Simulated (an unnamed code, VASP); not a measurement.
# W2N: VASP beside the unnamed code, part 2 of 3

Wanted: the spread between two codes on one cell, functional and k mesh. The cell is taken from a series of runs on this material, whose earlier steps may have relaxed, scaled, displaced or heated it; both programs get it as it stands.

VASP 6.6.1 and the unnamed code.

So far: The starting structure; the unnamed code: zone-centre phonons, PBE.

## (3) VASP: zone-centre phonons, PBE

Level of this step: PBE, no spin polarisation; plane waves and PAW (N, W) (VASP).

The same cell, functional, mesh and smearing now go to VASP, with its own data sets.

Lines of VASP's logs that name or quote its potential files are left out.

Input file INCAR:

```
SYSTEM = W2N
PREC = Accurate
ENCUT = 600
EDIFF = 1E-08
NELM = 120
ISMEAR = 1
SIGMA = 0.2
LREAL = .FALSE.
ALGO = Normal
GGA = PE
NBANDS = 14
LASPH = .TRUE.
LORBIT = 11
LWAVE = .FALSE.
LCHARG = .FALSE.
ISIF = 2
LDIPOL = .TRUE.
IDIPOL = 3
DIPOL = 0.5 0.5 0.338
LVHAR = .TRUE.
IBRION = 8
GGA_COMPAT = .FALSE.
NELMDL = -8
KPAR = 2
```

Input file POSCAR:

```
W2N
1.0
    2.7796736243      0.0000000000      0.0000000000
   -1.3898368121      2.4794860120      0.0000000000
    0.0000000000      0.0000000000     29.6237063742
N W
1 2
Direct
    0.0000000000      0.0000000000      0.3375674831
    0.3286251685      0.6572503371      0.3854630546
    0.6713748315      0.3427496629      0.2896719116
```

Input file KPOINTS:

```
Automatic mesh
0
Gamma
18 18 1
0 0 0
```

The projector-augmented-wave data sets are N and W (PBE family, release 64).

Run with:

```bash
> mpirun -np 2 vasp_std
```

The program printed:

```text
[banner, memory and clock lines left out]
running    2 mpi-ranks, on    1 nodes
 distrk:  each k-point on    1 cores,    2 groups
 distr:  one band on    1 cores,    1 groups

 POSCAR found type information on POSCAR N W
 POSCAR found :  2 types and       3 ions
 LDA part: xc-table for (Slater+PW92), standard interpolation
 POSCAR, INCAR and KPOINTS ok, starting setup
 FFT: planning ... GRIDC
 FFT: planning ... GRID_SOFT
 FFT: planning ... GRID
 WAVECAR not read
 entering main loop
       N       E                     dE             d eps       ncg     rms          rms(c)
DAV:   1     0.126258104257E+03    0.12626E+03   -0.58734E+03  2548   0.952E+02
DAV:   2    -0.180624590422E+02   -0.14432E+03   -0.13719E+03  4594   0.195E+02
DAV:   3    -0.345727624091E+02   -0.16510E+02   -0.16102E+02  3582   0.811E+01
DAV:   4    -0.351256368453E+02   -0.55287E+00   -0.54433E+00  3684   0.172E+01
DAV:   5    -0.351409750209E+02   -0.15338E-01   -0.15314E-01  3630   0.235E+00
DAV:   6    -0.351415570059E+02   -0.58198E-03   -0.58179E-03  3972   0.374E-01
DAV:   7    -0.351415644636E+02   -0.74577E-05   -0.74573E-05  3678   0.380E-02
DAV:   8    -0.351415646508E+02   -0.18727E-06   -0.18719E-06  3880   0.475E-03    0.323E+01
DAV:   9    -0.319255751571E+02    0.32160E+01   -0.15285E+01  3738   0.280E+01    0.126E+01
DAV:  10    -0.315560963277E+02    0.36948E+00   -0.25303E+00  3440   0.128E+01    0.728E+00
DAV:  11    -0.314587357676E+02    0.97361E-01   -0.49762E-01  3580   0.576E+00    0.106E+00
DAV:  12    -0.314494209404E+02    0.93148E-02   -0.45755E-02  3208   0.162E+00    0.621E-01
DAV:  13    -0.314487347810E+02    0.68616E-03   -0.41119E-03  3520   0.466E-01    0.794E-02
DAV:  14    -0.314486227279E+02    0.11205E-03   -0.26489E-04  3348   0.136E-01    0.334E-02
[...]
DAV:  22    -0.314487070323E+02   -0.58433E-05   -0.27659E-07  2900   0.149E-03    0.242E-04
DAV:  23    -0.314487095030E+02   -0.24707E-05   -0.52197E-08  2524   0.743E-04    0.132E-04
DAV:  24    -0.314487110285E+02   -0.15255E-05   -0.43071E-08  2532   0.571E-04    0.838E-05
DAV:  25    -0.314487114360E+02   -0.40744E-06   -0.64265E-09  2268   0.267E-04    0.135E-04
DAV:  26    -0.314487116298E+02   -0.19379E-06   -0.27306E-09  2016   0.186E-04    0.853E-05
DAV:  27    -0.314487116705E+02   -0.40721E-07   -0.51883E-10  1634   0.772E-05    0.104E-05
DAV:  28    -0.314487116940E+02   -0.23537E-07   -0.25637E-10  1574   0.498E-05    0.671E-06
DAV:  29    -0.314487117004E+02   -0.63681E-08   -0.47400E-11  1430   0.281E-05
   1 F= -.31448712E+02 E0= -.31449227E+02  d E =0.154735E-02
 Linear response reoptimize wavefunctions to high precision
DAV:   1    -0.314487117025E+02   -0.20814E-08   -0.52072E-12  2000   0.175E-05
DAV:   2    -0.314487117025E+02    0.00000E+00    0.23220E-11  1436   0.651E-06
 Linear response DOF=           6
 Linear response progress:
  Degree of freedom:   1/  6
       N       E                     dE             d eps       ncg     rms          rms(c)
RMM:   1    -0.223867254292E+00   -0.22387E+00    0.20525E-01  5731   0.317E+00
RMM:   2    -0.225544484947E+00   -0.16772E-02   -0.10024E-02  4127   0.684E-01    0.253E-01
RMM:   3    -0.226725507591E+00   -0.11810E-02   -0.13446E-03  4275   0.208E-01    0.138E-01
RMM:   4    -0.228403229358E+00   -0.16777E-02   -0.55611E-04  3906   0.153E-01    0.265E-02
RMM:   5    -0.228360607849E+00    0.42622E-04   -0.38675E-05  4599   0.408E-02    0.449E-03
RMM:   6    -0.228309747050E+00    0.50861E-04   -0.27181E-06  4556   0.883E-03    0.960E-04
RMM:   7    -0.228298298201E+00    0.11449E-04   -0.17343E-07  4695   0.186E-03    0.410E-04
RMM:   8    -0.228297489373E+00    0.80883E-06   -0.21473E-08  4790   0.535E-04    0.126E-04
RMM:   9    -0.228297775354E+00   -0.28598E-06    0.11397E-07  4816   0.207E-04    0.520E-05
RMM:  10    -0.228297657431E+00    0.11792E-06   -0.55561E-08  4919   0.816E-05    0.122E-05
RMM:  11    -0.228297604092E+00    0.53339E-07   -0.20450E-08  4771   0.509E-05    0.473E-06
RMM:  12    -0.228297667696E+00   -0.63604E-07   -0.14211E-08  4827   0.375E-05    0.919E-07
RMM:  13    -0.228297669081E+00   -0.13854E-08   -0.10052E-09  4704   0.304E-05    0.448E-07
 first order change of Fermi-energy   0.45059E-02
 force on displaced ion       1 direction 1 :  -3.488   0.000   0.000
 Linear response progress:
  Degree of freedom:   2/  6
       N       E                     dE             d eps       ncg     rms          rms(c)
RMM:   1    -0.224963359287E+00   -0.22496E+00    0.20836E-01  5830   0.319E+00
RMM:   2    -0.225906203412E+00   -0.94284E-03   -0.10168E-02  4121   0.703E-01    0.261E-01
RMM:   3    -0.227042092559E+00   -0.11359E-02   -0.14182E-03  4262   0.214E-01    0.143E-01
RMM:   4    -0.228683454373E+00   -0.16414E-02   -0.59946E-04  3927   0.158E-01    0.302E-02
RMM:   5    -0.228743638335E+00   -0.60184E-04   -0.10838E-04  4462   0.564E-02    0.474E-02
RMM:   6    -0.228593393525E+00    0.15024E-03   -0.39455E-05  4268   0.332E-02    0.357E-03
RMM:   7    -0.228544054577E+00    0.49339E-04   -0.40736E-06  4478   0.870E-03    0.106E-03
RMM:   8    -0.228542395636E+00    0.16589E-05   -0.22483E-07  4727   0.203E-03    0.464E-04
RMM:   9    -0.228538714971E+00    0.36807E-05    0.37321E-08  4630   0.662E-04    0.155E-04
RMM:  10    -0.228539067026E+00   -0.35206E-06   -0.13997E-07  5012   0.240E-04    0.509E-05
[...]
RMM:  11    -0.269060053062E+00   -0.89024E-05   -0.12765E-06  4695   0.207E-03    0.437E-04
RMM:  12    -0.269061797748E+00   -0.17447E-05   -0.90469E-07  4733   0.165E-03    0.229E-04
RMM:  13    -0.269058863160E+00    0.29346E-05   -0.44733E-07  4748   0.111E-03    0.161E-04
RMM:  14    -0.269057355114E+00    0.15080E-05    0.38104E-07  4651   0.486E-04    0.781E-05
RMM:  15    -0.269055739216E+00    0.16159E-05    0.93194E-08  4668   0.411E-04    0.359E-05
RMM:  16    -0.269054792328E+00    0.94689E-06    0.12735E-07  4602   0.192E-04    0.209E-05
RMM:  17    -0.269054561327E+00    0.23100E-06   -0.88026E-08  4619   0.113E-04    0.567E-06
RMM:  18    -0.269054549528E+00    0.11799E-07   -0.64747E-08  4649   0.803E-05    0.784E-06
RMM:  19    -0.269054620505E+00   -0.70977E-07   -0.26309E-08  4538   0.528E-05    0.698E-06
RMM:  20    -0.269054726332E+00   -0.10583E-06   -0.91001E-09  4495   0.406E-05    0.443E-06
RMM:  21    -0.269054899945E+00   -0.17361E-06   -0.12065E-08  4223   0.396E-05    0.257E-06
RMM:  22    -0.269054974891E+00   -0.74946E-07   -0.11472E-08  4401   0.355E-05    0.965E-07
RMM:  23    -0.269054996641E+00   -0.21751E-07   -0.12350E-08  4208   0.331E-05    0.293E-07
RMM:  24    -0.269055000432E+00   -0.37910E-08   -0.83268E-09  3162   0.325E-05    0.124E-07
 first order change of Fermi-energy  -0.11424E-01
 force on displaced ion       1 direction 3 :  -0.000  -0.010 -15.076
 Linear response progress:
  Degree of freedom:   4/  6
       N       E                     dE             d eps       ncg     rms          rms(c)
RMM:   1    -0.110201318158E+00   -0.11020E+00   -0.99767E-02  7677   0.202E+00
RMM:   2    -0.107411885812E+00    0.27894E-02   -0.43326E-03  7058   0.427E-01    0.200E-01
RMM:   3    -0.106318590639E+00    0.10933E-02   -0.65799E-04  7505   0.136E-01    0.118E-01
RMM:   4    -0.105701844043E+00    0.61675E-03   -0.66617E-04  7435   0.155E-01    0.189E-02
RMM:   5    -0.105717904575E+00   -0.16061E-04   -0.41470E-05  8434   0.223E-02    0.564E-03
RMM:   6    -0.105718851229E+00   -0.94665E-06   -0.40330E-06  8244   0.823E-03    0.543E-03
RMM:   7    -0.105718138638E+00    0.71259E-06   -0.75323E-07  7895   0.402E-03    0.950E-04
RMM:   8    -0.105717257266E+00    0.88137E-06   -0.27689E-07  8754   0.138E-03    0.239E-04
RMM:   9    -0.105716876723E+00    0.38054E-06    0.14982E-07  8899   0.374E-04    0.957E-05
RMM:  10    -0.105716722756E+00    0.15397E-06   -0.23151E-08  8763   0.158E-04    0.321E-05
RMM:  11    -0.105716707431E+00    0.15324E-07   -0.30333E-08  9103   0.799E-05    0.843E-06
RMM:  12    -0.105716715771E+00   -0.83397E-08   -0.14832E-08  9052   0.452E-05    0.316E-06
 first order change of Fermi-energy  -0.29396E-02
 force on displaced ion       2 direction 1 :  -3.736   0.018  -0.043
 Linear response progress:
  Degree of freedom:   5/  6
       N       E                     dE             d eps       ncg     rms          rms(c)
RMM:   1    -0.109826576127E+00   -0.10983E+00   -0.98658E-02  4326   0.201E+00
RMM:   2    -0.107128825189E+00    0.26978E-02   -0.44523E-03  3914   0.431E-01    0.199E-01
RMM:   3    -0.106132004726E+00    0.99682E-03   -0.64373E-04  4220   0.132E-01    0.118E-01
RMM:   4    -0.105551904437E+00    0.58010E-03   -0.60377E-04  4119   0.148E-01    0.189E-02
RMM:   5    -0.105604048070E+00   -0.52144E-04   -0.56706E-05  4622   0.309E-02    0.296E-02
RMM:   6    -0.105569662289E+00    0.34386E-04   -0.20854E-05  4379   0.207E-02    0.332E-03
RMM:   7    -0.105571991622E+00   -0.23293E-05   -0.15620E-06  4593   0.522E-03    0.944E-04
RMM:   8    -0.105571608715E+00    0.38291E-06   -0.13832E-07  4830   0.130E-03    0.593E-04
RMM:   9    -0.105570820011E+00    0.78870E-06   -0.12055E-07  4562   0.669E-04    0.147E-04
RMM:  10    -0.105570619237E+00    0.20077E-06   -0.11926E-07  5003   0.213E-04    0.431E-05
RMM:  11    -0.105570538587E+00    0.80649E-07   -0.31060E-08  4756   0.107E-04    0.955E-06
RMM:  12    -0.105570545867E+00   -0.72796E-08   -0.38980E-08  5086   0.555E-05    0.551E-06
 first order change of Fermi-energy   0.11014E+00
 force on displaced ion       2 direction 2 :  -0.000  -3.351   0.446
 Linear response progress:
  Degree of freedom:   6/  6
       N       E                     dE             d eps       ncg     rms          rms(c)
RMM:   1    -0.184534383800E+00   -0.18453E+00   -0.11136E-02  6733   0.282E+00
RMM:   2    -0.178951433518E+00    0.55830E-02   -0.15672E-02  4090   0.102E+00    0.862E-01
RMM:   3    -0.480502372742E+00   -0.30155E+00   -0.29703E-01  5716   0.216E+00    0.271E+00
RMM:   4    -0.148250902533E+00    0.33225E+00   -0.14215E-01  5042   0.159E+00    0.330E-01
RMM:   5    -0.147885231797E+00    0.36567E-03   -0.43401E-03  4579   0.312E-01    0.753E-02
RMM:   6    -0.148104252176E+00   -0.21902E-03   -0.19347E-04  4343   0.717E-02    0.270E-02
RMM:   7    -0.148204883121E+00   -0.10063E-03   -0.25159E-05  4581   0.259E-02    0.122E-02
RMM:   8    -0.148258313622E+00   -0.53431E-04   -0.15037E-05  4723   0.101E-02    0.455E-03
RMM:   9    -0.148298247514E+00   -0.39934E-04   -0.83187E-07  4726   0.482E-03    0.255E-03
RMM:  10    -0.148350413052E+00   -0.52166E-04   -0.54838E-06  4557   0.451E-03    0.993E-04
RMM:  11    -0.148358452278E+00   -0.80392E-05    0.23149E-06  4729   0.231E-03    0.475E-04
RMM:  12    -0.148373033659E+00   -0.14581E-04   -0.14523E-06  4596   0.209E-03    0.258E-04
RMM:  13    -0.148371937927E+00    0.10957E-05    0.92383E-07  4727   0.115E-03    0.159E-04
RMM:  14    -0.148369254351E+00    0.26836E-05   -0.53464E-07  4707   0.961E-04    0.787E-05
[...]
RMM:  18    -0.148366170940E+00    0.10008E-06   -0.18729E-08  4571   0.962E-05    0.966E-06
RMM:  19    -0.148366226522E+00   -0.55582E-07   -0.12731E-08  4692   0.605E-05    0.724E-06
RMM:  20    -0.148366327278E+00   -0.10076E-06    0.65086E-09  4774   0.403E-05    0.607E-06
RMM:  21    -0.148366571305E+00   -0.24403E-06    0.94471E-10  4274   0.383E-05    0.427E-06
RMM:  22    -0.148366739213E+00   -0.16791E-06    0.76421E-09  4369   0.332E-05    0.205E-06
RMM:  23    -0.148366808075E+00   -0.68862E-07   -0.82563E-10  4455   0.295E-05    0.614E-07
RMM:  24    -0.148366839012E+00   -0.30937E-07   -0.26355E-09  3939   0.281E-05    0.275E-07
RMM:  25    -0.148366834513E+00    0.44996E-08   -0.61711E-09  2401   0.267E-05    0.147E-07
 first order change of Fermi-energy  -0.60083E+00
 force on displaced ion       2 direction 3 :   0.000   0.455 -12.991
 Linear response finished
```

## Correction: the dipole correction in a response run

The input of VASP's phonon run in step 3 combines linear response (IBRION = 8) with the dipole correction (LDIPOL). VASP doesn't warn of that, but in this version the combination can spoil the modes that move atoms along the normal. The modes show it: a free slab can be moved in any direction at no cost, so three of them must be zero, yet only two lie within 10 cm⁻¹ of zero.

The rerun leaves the dipole correction out. Changes to INCAR:

```diff
-LDIPOL = .TRUE.
-IDIPOL = 3
-DIPOL = 0.5 0.5 0.338
-LVHAR = .TRUE.
-KPAR = 2
+KPAR = 8
```

KPAR shares the k points among the ranks. Before and after:

| run | LDIPOL |
| --- | --- |
| first run | on |
| rerun | off |
| finite displacements | on |

The modes in cm⁻¹, with imaginary ones negative and each column sorted, so that a row need not be the same vibration throughout:

| no. | first run | rerun | finite displacements |
| --- | --- | --- | --- |
| 1 | -36.9 | -0.6 | -0.1 |
| 2 | -0.1 | -0.1 | 0.0 |
| 3 | 0.0 | 0.0 | 0.0 |
| 4 | 78.5 | 78.5 | 78.6 |
| 5 | 92.1 | 92.1 | 91.9 |
| 6 | 139.1 | 138.7 | 138.6 |
| 7 | 265.2 | 265.2 | 264.0 |
| 8 | 313.6 | 313.6 | 313.1 |
| 9 | 559.8 | 606.2 | 606.0 |

Finite displacements (IBRION = 6) are an independent check, and do work with the dipole correction. Row by row, the rerun and that check differ by at most 1.3 cm⁻¹. Differences are taken before rounding. The first run was on 2 MPI ranks of Intel Xeon 6975P-C (Granite Rapids), shared host. The new runs used another build of VASP 6.6.1, on 8 MPI ranks of AMD EPYC (Zen 4) in a virtual machine, shared host.

Row by row, the first run and the rerun differ most at no. 1 (-36.9 against -0.6 cm⁻¹) and no. 9 (559.8 against 606.2 cm⁻¹). The new values replace the first ones. The other numbers above are still those of the first settings.

(Continued in part 3 of 3.)

[Lines on the potential files, build, host, timing and source positions are cut from VASP's logs without a mark.]

[Logs are printed without paths, hosts, clocks, repeated set-up lines and the standing remarks that a program may print on its own settings, such as how far it seeks lower states.]

[Hosts, paths, dates, database ids (printed as entryN), source tags and the programs' standing remarks are cut or masked in the printed files.]

[VASP runs that did not converge can be left out without a line of their own.]
